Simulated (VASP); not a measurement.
# BaZnAsF: the band gap up a ladder of functionals, part 5 of 5

Aim: the band gap of BaZnAsF at many levels of theory on one cell, with the cost of each. LASPH is on for some levels and off for others; the table marks which. The start is a computed cell from the Materials Project.

VASP 6.6.1, plane waves and PAW; the level of theory is named at each step.

So far, least gap on mesh and path (eV): step 2 (bands, level LDA, k 3×3×2) 0.0423; step 4 (bands, level r2SCAN, k 3×3×2) 0.538; step 6 (bands, level SCAN, k 3×3×2) 0.457; step 7 (bands, level LAK, k 3×3×2) 0.764; step 9 (bands, level HSE06, k 3×3×2) 1.03.

### Step 10. Bands with PBEsol + SOC

This step: PBEsol, spin-orbit coupling; plane waves and PAW (Ba_sv, Zn, As, F) (VASP 6.6.1).

Spin-orbit coupling needs spinors and the noncollinear program, where each band holds one electron.

INCAR

```
SYSTEM = BaZnAsF
PREC = Accurate
ENCUT = 520
EDIFF = 1E-06
NELM = 100
ISMEAR = 0
SIGMA = 0.02
LREAL = .FALSE.
ALGO = Normal
GGA = PS
LNONCOLLINEAR = .TRUE.
MAGMOM = 0 0 0 0 0 0 0 0 0 0 0 0 0 0 0 0 0 0 0 0 0 0 0 0
NBANDS = 84
GGA_COMPAT = .FALSE.
LASPH = .TRUE.
LSORBIT = .TRUE.
LORBIT = 11
LWAVE = .FALSE.
LCHARG = .FALSE.
KPAR = 4
NCORE = 2
```

POSCAR

```
BaZnAsF
1.0
    4.2992330000      0.0000000000      0.0000000000
    0.0000000000      4.2992330000      0.0000000000
    0.0000000000      0.0000000000      9.6216940000
Ba Zn As F
2 2 2 2
Direct
    0.0000000000      0.5000000000      0.8354870000
    0.5000000000      0.0000000000      0.1645130000
    0.5000000000      0.5000000000      0.5000000000
    0.0000000000      0.0000000000      0.5000000000
    0.0000000000      0.5000000000      0.3433890000
    0.5000000000      0.0000000000      0.6566110000
    0.5000000000      0.5000000000      0.0000000000
    0.0000000000      0.0000000000      0.0000000000
```

KPOINTS

```
Automatic mesh
0
Gamma
4 4 2
0 0 0
```

KPOINTS_OPT

```
Line mode
12
Line-mode
Reciprocal
  0.00000000   0.00000000   0.00000000 GAMMA
  0.00000000   0.50000000   0.00000000 X

  0.00000000   0.50000000   0.00000000 X
  0.50000000   0.50000000   0.00000000 M

  0.50000000   0.50000000   0.00000000 M
  0.00000000   0.00000000   0.00000000 GAMMA

  0.00000000   0.00000000   0.00000000 GAMMA
  0.00000000   0.00000000   0.50000000 Z

  0.00000000   0.00000000   0.50000000 Z
  0.00000000   0.50000000   0.50000000 R

  0.00000000   0.50000000   0.50000000 R
  0.50000000   0.50000000   0.50000000 A

  0.50000000   0.50000000   0.50000000 A
  0.00000000   0.00000000   0.50000000 Z

  0.00000000   0.50000000   0.00000000 X
  0.00000000   0.50000000   0.50000000 R

  0.50000000   0.50000000   0.00000000 M
  0.50000000   0.50000000   0.50000000 A
```

Potentials, in the order of the species: Ba_sv, Zn, As and F (PBE family, release 64).

Command:

```bash
$ mpirun -np 8 vasp_ncl
```

What it wrote:

```text
[banner, memory and clock lines left out]
running    8 mpi-ranks, on    1 nodes
[...]
[... a notice as in an earlier step ...]

 LDA part: xc-table for (Slater+PW92), standard interpolation
 POSCAR, INCAR and KPOINTS ok, starting setup
[...]
entering main loop
       N       E                     dE             d eps       ncg     rms          rms(c)
DAV:   1     0.697170885824E+03    0.69717E+03   -0.29402E+04  2016   0.168E+03
DAV:   2     0.688903626743E+02   -0.62828E+03   -0.59907E+03  2200   0.421E+02
DAV:   3    -0.327120532173E+02   -0.10160E+03   -0.99921E+02  2180   0.179E+02
DAV:   4    -0.395235672879E+02   -0.68115E+01   -0.67698E+01  2604   0.419E+01
[...]
DAV:  13    -0.368340728352E+02   -0.17146E-04   -0.34931E-05  2656   0.231E-02    0.611E-03
DAV:  14    -0.368340744996E+02   -0.16644E-05   -0.48165E-06  2108   0.117E-02    0.273E-03
DAV:  15    -0.368340744111E+02    0.88484E-07   -0.66617E-07  1504   0.675E-03
   1 F= -.36834074E+02 E0= -.36834032E+02  d E =-.856070E-04  mag=     0.0000    -0.0000    -0.0000
 Start KPOINTS_OPT (optional k-point list driver)
k-point batch [1-12\108]
       N       E                     dE             ncg
DAV:   1     0.337224159037E+04   -0.48709E+04     2016
DAV:   2    -0.384412920784E+04   -0.72164E+04     2112
DAV:   3    -0.513032307030E+04   -0.12862E+04     2272
[... 3 lines left out ...]
DAV:   7    -0.522605559745E+04   -0.13301E-02     3104
DAV:   8    -0.522605561686E+04   -0.19411E-04     2384
DAV:   9    -0.522605561782E+04   -0.95760E-06     1912
[...]
k-point batch [97-108\108]
       N       E                     dE             ncg
DAV:   1     0.310128707104E+04   -0.23215E+05     2016
DAV:   2    -0.413559963207E+04   -0.72369E+04     2160
DAV:   3    -0.529844002492E+04   -0.11628E+04     2204
[... 3 lines left out ...]
DAV:   7    -0.537739280411E+04   -0.69069E-03     3016
DAV:   8    -0.537739281642E+04   -0.12309E-04     2384
DAV:   9    -0.537739281671E+04   -0.28897E-06     1592
```

The job ended after 3.9 min (8 MPI ranks of Intel Xeon 6975P-C (Granite Rapids), shared host; peak memory 4.1 GiB; 31 min of CPU time).

OUTCAR, selected parts (step 10):

```text
  Total       -3.6419859     -3.6419859     -3.4221726      0.0000000      0.0000000      0.0000000
  in kB      -32.8106882    -32.8106882    -30.8303875      0.0000000      0.0000000      0.0000000
  external PRESSURE =     -32.1505880 kB  Pullay stress =       0.0000000 kB

 POSITION                                       TOTAL-FORCE (eV/Angst)
 -----------------------------------------------------------------------------------
      0.00000      2.14962      8.03880        -0.000000      0.000000      0.145604
      2.14962      0.00000      1.58289         0.000000      0.000000     -0.145604
      2.14962      2.14962      4.81085        -0.000000      0.000000      0.000000
      0.00000      0.00000      4.81085         0.000000      0.000000      0.000000
      0.00000      2.14962      3.30398        -0.000000     -0.000000      0.221797
      2.14962      0.00000      6.31771        -0.000000      0.000000     -0.221797
      2.14962      2.14962      0.00000        -0.000000     -0.000000      0.000000
      0.00000      0.00000      0.00000        -0.000000      0.000000      0.000000
 -----------------------------------------------------------------------------------
    total drift:                                0.000000     -0.000000      0.000000

  FREE ENERGIE OF THE ION-ELECTRON SYSTEM (eV)
  ---------------------------------------------------
  free  energy   TOTEN  =       -36.8340744111 eV

  energy  without entropy=      -36.8339888041  energy(sigma->0) =      -36.83403161

 magnetization (x)
# of ion       s       p       d       tot
------------------------------------------
    1        0.000  -0.000   0.000  -0.000
    2        0.000   0.000   0.000   0.000
    3        0.000   0.000   0.000   0.000
    4        0.000   0.000   0.000   0.000
    5        0.000   0.000   0.000   0.000
    6        0.000   0.000   0.000   0.000
    7        0.000   0.000   0.000   0.000
    8        0.000   0.000   0.000   0.000
--------------------------------------------------
tot          0.000  -0.000   0.000  -0.000

 magnetization (y)
# of ion       s       p       d       tot
------------------------------------------
    1        0.000   0.000   0.000   0.000
    2        0.000   0.000  -0.000  -0.000
    3        0.000  -0.000  -0.000   0.000
    4        0.000   0.000  -0.000   0.000
    5        0.000   0.000   0.000   0.000
    6       -0.000   0.000   0.000   0.000
    7       -0.000   0.000   0.000  -0.000
    8       -0.000   0.000   0.000  -0.000
--------------------------------------------------
tot          0.000   0.000  -0.000   0.000

 magnetization (z)
# of ion       s       p       d       tot
------------------------------------------
    1        0.000  -0.000   0.000   0.000
    2        0.000  -0.000   0.000   0.000
    3       -0.000  -0.000  -0.000  -0.000
    4       -0.000  -0.000   0.000  -0.000
    5        0.000  -0.000  -0.000  -0.000
    6        0.000  -0.000   0.000  -0.000
    7       -0.000  -0.000   0.000  -0.000
    8       -0.000  -0.000   0.000  -0.000
--------------------------------------------------
tot         -0.000  -0.000   0.000  -0.000

[... 1 part as in an earlier step ...]

[... 2 further parts left out ...]
[key lines of the parts left out:]
E-fermi :   2.8230
```

LASPH is switched on together with spin-orbit coupling, so the change from the scalar run holds both. At this level the cell is under a tension of 3.2 GPa, so at these settings it is away from equilibrium.

The electronic bands at the labelled points (eV, zero at the valence-band top; v1 is the highest filled band, c1 the lowest empty one):

```csv
point,v4,v3,v2,v1,c1,c2,c3,c4
Γ,-0.18,-0.18,0.00,0.00,0.06,0.06,1.32,1.32
0.45 of the way,-0.69,-0.69,-0.26,-0.26,1.03,1.03,2.09,2.09
X,-0.94,-0.94,-0.94,-0.94,1.57,1.57,1.57,1.57
0.55 of the way,-1.68,-1.68,-1.67,-1.67,2.15,2.15,2.20,2.20
M,-2.42,-2.42,-2.42,-2.42,2.06,2.06,2.06,2.06
0.55 of the way,-1.24,-1.24,-0.87,-0.87,2.38,2.38,2.59,2.59
Γ,-0.18,-0.18,0.00,0.00,0.06,0.06,1.32,1.32
0.55 of the way,-0.19,-0.19,0.00,0.00,0.11,0.11,1.35,1.35
Z,-0.20,-0.20,-0.01,-0.01,0.15,0.15,1.42,1.42
0.45 of the way,-0.70,-0.70,-0.28,-0.28,1.07,1.07,2.04,2.04
R,-0.92,-0.92,-0.92,-0.92,1.64,1.64,1.64,1.64
0.45 of the way,-1.58,-1.58,-1.58,-1.58,2.39,2.39,2.42,2.42
A,-2.41,-2.41,-2.41,-2.41,2.26,2.26,2.26,2.26
0.55 of the way,-1.16,-1.16,-0.83,-0.83,2.45,2.45,2.77,2.77
Z,-0.20,-0.20,-0.01,-0.01,0.15,0.15,1.42,1.42
jump to X,-0.94,-0.94,-0.94,-0.94,1.57,1.57,1.57,1.57
0.55 of the way,-0.93,-0.93,-0.93,-0.93,1.61,1.61,1.61,1.61
R,-0.92,-0.92,-0.92,-0.92,1.64,1.64,1.64,1.64
jump to M,-2.42,-2.42,-2.42,-2.42,2.06,2.06,2.06,2.06
0.45 of the way,-2.42,-2.42,-2.42,-2.42,2.13,2.13,2.13,2.13
A,-2.41,-2.41,-2.41,-2.41,2.26,2.26,2.26,2.26
```

Of the projections kept (Ba, Zn, As, F), the largest for each band there; the rest of the weight can lie on other orbitals:

| point | v4 | v3 | v2 | v1 | c1 | c2 | c3 | c4 |
| --- | --- | --- | --- | --- | --- | --- | --- | --- |
| Γ | As 0.75 | As 0.75 | As 0.74 | As 0.74 | Zn 0.85 | Zn 0.85 | Zn 0.41 | Zn 0.41 |
| X | As 0.68 | As 0.68 | As 0.68 | As 0.68 | Zn 0.46 | Zn 0.46 | Zn 0.46 | Zn 0.46 |
| M | As 0.59 | As 0.59 | As 0.59 | As 0.59 | Ba 0.44 | Ba 0.44 | Ba 0.44 | Ba 0.44 |
| Γ | As 0.75 | As 0.75 | As 0.74 | As 0.74 | Zn 0.85 | Zn 0.85 | Zn 0.41 | Zn 0.41 |
| Z | As 0.76 | As 0.76 | As 0.75 | As 0.75 | Zn 0.88 | Zn 0.88 | Zn 0.43 | Zn 0.43 |
| R | As 0.68 | As 0.68 | As 0.68 | As 0.68 | Zn 0.50 | Zn 0.50 | Zn 0.50 | Zn 0.50 |

The gap is 0.06 eV, direct at Γ. Against PBEsol that is -0.06 eV, on another mesh; this run took 6.7 times the core time.

### Step 11. Bands with TB-mBJ + SOC

This step: TB-mBJ, spin-orbit coupling; plane waves and PAW (Ba_sv, Zn, As, F) (VASP 6.6.1).

INCAR, as its differences from that of step 10:

```diff
@@ -4,3 +4,3 @@
 EDIFF = 1E-06
-NELM = 100
+NELM = 150
 ISMEAR = 0
@@ -9,3 +9,4 @@
 ALGO = Normal
-GGA = PS
+METAGGA = MBJ
+LASPH = .TRUE.
 LNONCOLLINEAR = .TRUE.
@@ -14,3 +15,2 @@
 GGA_COMPAT = .FALSE.
-LASPH = .TRUE.
 LSORBIT = .TRUE.
```

POSCAR is that of step 10.

KPOINTS is that of step 10.

KPOINTS_OPT is that of step 10.

Command:

```bash
$ mpirun -np 8 vasp_ncl
```

What it wrote:

```text
[banner, memory and clock lines left out]
running    8 mpi-ranks, on    1 nodes
[...]
[... a notice as in an earlier step ...]

 LDA part: xc-table for (None), standard interpolation
 POSCAR, INCAR and KPOINTS ok, starting setup
[...]
entering main loop
       N       E                     dE             d eps       ncg     rms          rms(c)
DAV:   1     0.197034358254E+04    0.19703E+04   -0.29088E+04  2016   0.166E+03
DAV:   2     0.133868422100E+04   -0.63166E+03   -0.60042E+03  2176   0.418E+02
DAV:   3     0.123140905068E+04   -0.10728E+03   -0.10513E+03  2200   0.183E+02
DAV:   4     0.122331734764E+04   -0.80917E+01   -0.80210E+01  2720   0.438E+01
[...]
DAV:   8     0.122696622127E+04    0.10611E+01   -0.41898E+00  2456   0.150E+01    0.559E+00
DAV:   9     0.122827103295E+04    0.13048E+01   -0.11680E+00  2172   0.544E+00    0.339E+00
DAV:  10     0.123093406249E+04    0.26630E+01   -0.11132E+00  2300   0.609E+00    0.176E+00
[... 130 further cycles ...]
DAV: 141     0.128597998189E+04    0.12077E+02   -0.15276E+03  3408   0.239E+02    0.605E+01
DAV: 142     0.504348261025E+03   -0.78163E+03   -0.40977E+03  3020   0.707E+02    0.528E+01
DAV: 143     0.129764683612E+04    0.79330E+03   -0.27202E+03  3704   0.125E+03    0.355E+01
DAV: 144     0.899585398288E+03   -0.39806E+03   -0.11860E+03  2832   0.368E+02    0.443E+01
[...]
DAV: 148     0.129515995064E+04    0.16486E+03   -0.12067E+03  3920   0.301E+02    0.257E+01
DAV: 149     0.127931235824E+04   -0.15848E+02   -0.26555E+02  3248   0.162E+02    0.185E+01
DAV: 150     0.126649867078E+04   -0.12814E+02   -0.15911E+02  3528   0.112E+02
 [... a notice as in an earlier step ...]

   1 F= 0.12664987E+04 E0= 0.12664987E+04  d E =-.369406E-20  mag=    -0.0000    -0.0000    -0.0000
 Start KPOINTS_OPT (optional k-point list driver)
k-point batch [1-12\108]
       N       E                     dE             ncg
DAV:   1     0.113214448308E+05    0.30783E+04     2720
DAV:   2     0.249439642806E+04   -0.88270E+04     2980
DAV:   3     0.452132268941E+03   -0.20423E+04     3432
DAV:   4     0.165986146018E+03   -0.28615E+03     3504
[...]
DAV:  13     0.132608931901E+03   -0.93657E-05     2544
DAV:  14     0.132608930151E+03   -0.17498E-05     2208
DAV:  15     0.132608929885E+03   -0.26634E-06     1744
[...]
k-point batch [97-108\108]
       N       E                     dE             ncg
DAV:   1     0.109510631153E+05   -0.15365E+05     2804
DAV:   2     0.230270870184E+04   -0.86484E+04     2980
DAV:   3     0.332763261521E+03   -0.19699E+04     3448
DAV:   4     0.821065660656E+02   -0.25066E+03     3416
[...]
DAV:  13     0.514952638721E+02   -0.69323E-05     2368
DAV:  14     0.514952626122E+02   -0.12599E-05     1920
DAV:  15     0.514952623252E+02   -0.28707E-06     1728
```

The job ended after 17 min (8 MPI ranks; peak memory 4.9 GiB).

OUTCAR, selected parts (step 11):

```text
 k-point     1 :       0.0000    0.0000    0.0000
  band No.  band energies     occupation
    ...
     64       7.0960      1.00000
     65       7.1897      1.00000
     66       7.1922      1.00000
     67       7.7138      1.00000
     68       7.7151      1.00000
     69      11.2268      0.00000
     70      11.2342      0.00000
     71      12.8577      0.00000
     72      12.8661      0.00000
     73      13.3569      0.00000
    ...

  Total     -112.1157106   -112.1157106    -65.4991662      0.0000000      0.0000000      0.0000000
  in kB    -1010.0515751  -1010.0515751   -590.0826531      0.0000000      0.0000000      0.0000000
  external PRESSURE =    -870.0619344 kB  Pullay stress =       0.0000000 kB

 POSITION                                       TOTAL-FORCE (eV/Angst)
 -----------------------------------------------------------------------------------
      0.00000      2.14962      8.03880         0.000000     -0.000000     10.162346
      2.14962      0.00000      1.58289         0.000000      0.000000    -10.162346
      2.14962      2.14962      4.81085         0.000000     -0.000000      0.000000
      0.00000      0.00000      4.81085         0.000000      0.000000      0.000000
      0.00000      2.14962      3.30398         0.000000      0.000000     -3.724425
      2.14962      0.00000      6.31771         0.000000      0.000000      3.724425
      2.14962      2.14962      0.00000         0.000000     -0.000000      0.000000
      0.00000      0.00000      0.00000         0.000000      0.000000      0.000000
 -----------------------------------------------------------------------------------
    total drift:                                0.000000     -0.000000      0.000000

  FREE ENERGIE OF THE ION-ELECTRON SYSTEM (eV)
  ---------------------------------------------------
  free  energy   TOTEN  =      1266.4986707764 eV
[... 20 lines left out ...]
    5        0.000  -0.000   0.000  -0.000
    6        0.000   0.000   0.000   0.000
    7       -0.000   0.000   0.000   0.000
    8        0.000   0.000   0.000   0.000
--------------------------------------------------
tot         -0.000   0.000   0.000   0.000

 magnetization (y)
# of ion       s       p       d       tot
------------------------------------------
    1        0.000   0.000   0.000   0.000
    2        0.000   0.000   0.000   0.000
    3        0.000   0.000   0.000   0.000
    4       -0.000   0.000   0.000  -0.000
    5        0.000  -0.000   0.000   0.000
    6        0.000  -0.000   0.000  -0.000
    7        0.000   0.000   0.000   0.000
    8       -0.000   0.000   0.000  -0.000
--------------------------------------------------
tot         -0.000  -0.000   0.000  -0.000

 magnetization (z)
# of ion       s       p       d       tot
------------------------------------------
    1       -0.000   0.000  -0.000  -0.000
    2        0.000   0.000  -0.000  -0.000
    3        0.000  -0.000   0.000   0.000
    4        0.000   0.000   0.000   0.000
    5       -0.000  -0.000   0.000  -0.000
    6       -0.000   0.000   0.000  -0.000
    7        0.000  -0.000   0.000  -0.000
    8        0.000  -0.000   0.000  -0.000
--------------------------------------------------
tot          0.000  -0.000   0.000  -0.000

[... 8 parts as in an earlier step ...]

[... 11 further parts left out ...]
[key lines of the parts left out:]
E-fermi :   7.8397
```

The electronic loop ended without reaching EDIFF, so its numbers are not used.

### Step 12. The ladder as a table

This step: ladder of functionals on one cell; plane waves and PAW (VASP 6.6.1).

Derived from the runs above.

A gap of 0 means none; cost is the wall time of each run, as given at its step, times its ranks, without the set-up around it; LASPH differs between rows, which moves results and costs too. Results by level, by row:

```
       level  gap (eV)  least direct gap (eV)  pressure (GPa)  cost (core minutes)  LASPH
         LDA     0.042                  0.042           -5.27                 4.53    off
      PBEsol     0.122                  0.122           -3.12                 4.67    off
      r2SCAN     0.538                  0.538           -1.65                 12.1     on
        SCAN     0.457                  0.457           -2.21                   12     on
         LAK     0.764                  0.764             0.3                 12.4     on
       HSE06     1.028                  1.028               -                 89.1     on
PBEsol + SOC      0.06                   0.06           -3.22                 31.1     on
```

### Step 13. Outcome

```yaml
gap_lda: 0.0423 eV
gap_pbesol: 0.122 eV
gap_r2scan: 0.538 eV
gap_scan: 0.457 eV
gap_lak: 0.764 eV
gap_hse06: 1.03 eV
gap_pbesol_soc: 0.0596 eV
```

**Reading.** For BaZnAsF, without spin-orbit coupling, the functional decides between a gap of 0.0423 eV (LDA) and 1.03 eV (HSE06), while across these levels the cost spans a factor of 20. HSE06 moves the gap by +0.91 eV from PBEsol, at about 19 times the core time, though on fewer points of the path. Spin-orbit coupling changes the PBEsol gap by -0.06 eV (the two runs use different meshes). All levels use one geometry, and one mesh but for spin-orbit runs, kept coarse to afford the hybrids, so no gap here is fully converged. Costs come from a shared host, and the hybrids use PRECFOCK = Fast. Not obtained: TB-mBJ, because the run did not converge. Not obtained: TB-mBJ + SOC, because the run did not converge. These are single-particle gaps of a static lattice, without excitons or temperature. LASPH is on for some levels and off for others, so differences between them are not the functional's alone. The spin-orbit shifts include the switch to LASPH.

### Going back to the run that failed

The band run in step 11 didn't reach self-consistency in the 150 steps that NELM allowed. Late in its longest cycle it stood at:

```text
DAV: 148     0.129515995064E+04    0.16486E+03   -0.12067E+03  3920   0.301E+02    0.257E+01
DAV: 149     0.127931235824E+04   -0.15848E+02   -0.26555E+02  3248   0.162E+02    0.185E+01
DAV: 150     0.126649867078E+04   -0.12814E+02   -0.15911E+02  3528   0.112E+02
```

VASP says so:

```text
 -----------------------------------------------------------------------------
|                                                                             |
|           W    W    AA    RRRRR   N    N  II  N    N   GGGG   !!!           |
|           W    W   A  A   R    R  NN   N  II  NN   N  G    G  !!!           |
|           W    W  A    A  R    R  N N  N  II  N N  N  G       !!!           |
|           W WW W  AAAAAA  RRRRR   N  N N  II  N  N N  G  GGG   !            |
|           WW  WW  A    A  R   R   N   NN  II  N   NN  G    G                |
|           W    W  A    A  R    R  N    N  II  N    N   GGGG   !!!           |
|                                                                             |
|     The electronic self-consistency was not achieved in the given           |
|     number of steps (NELM). The forces and other quantities evaluated       |
|     might not be reliable so examine the results carefully. If you find     |
|     spurious results, we suggest increasing NELM, if you were close to      |
|     convergence or switching to a different ALGO or adjusting the           |
|     density mixing parameters otherwise.                                    |
|                                                                             |
 -----------------------------------------------------------------------------
```

The new tries, beside the failed run:

| run | outcome | wall time |
| --- | --- | --- |
| first run | not converged after 150 cycles | 17 min |
| the same settings | not converged after 150 cycles | 18 min |
| gentler mixing of the density and more electronic steps | not converged after 500 cycles | 50 min |
| the data sets Ba_sv_GW + Zn_sv_GW + As_GW + F_GW at 520 eV and more electronic steps | converged after 34 cycles | 12 min |

The first run was on 8 MPI ranks of Intel Xeon 6975P-C (Granite Rapids), shared host. The new runs used another build of VASP 6.6.1, on 16 MPI ranks of AMD EPYC (Zen 4) in a virtual machine, shared host. The input that worked differs from the first in these lines:

```diff
-NELM = 150
+NELM = 300
-NBANDS = 84
```

Started by `mpirun -np 16 vasp_ncl`, it ends with:

```text
DAV:  32     0.122838278862E+04   -0.68009E-04   -0.17558E-07  1800   0.162E-02    0.196E-04
DAV:  33     0.122838275197E+04   -0.36659E-04   -0.16031E-07  1776   0.179E-02    0.164E-04
DAV:  34     0.122838275114E+04   -0.82569E-06   -0.14307E-07  1776   0.141E-02
   1 F= 0.12283828E+04 E0= 0.12283828E+04  d E =0.000000E+00  mag=    -0.0000     0.0000     0.0000
```

Among its results: gap 1.176 eV. The run that converged has the data sets Ba_sv_GW, Zn_sv_GW, As_GW and F_GW in place of Ba_sv, Zn, As and F. Gentler mixing on the first data sets didn't help. The new run's energies have another zero than those of runs on the first data sets. A cycle that is hard to converge can have several self-consistent states close together, and this doesn't show that it found the lowest.

[Lines on the potential files, build, host, timing and source positions are cut from VASP's logs without a mark.]

[Logs are printed without paths, hosts, clocks, repeated set-up lines and the standing remarks that a program may print on its own settings, such as how far it seeks lower states.]

[Hosts, paths, dates, database ids (printed as entryN), source tags and the programs' standing remarks are cut or masked in the printed files.]

[In band tables of VASP the shares of atoms and orbitals are scaled to a sum of 1 inside the atoms' spheres.]
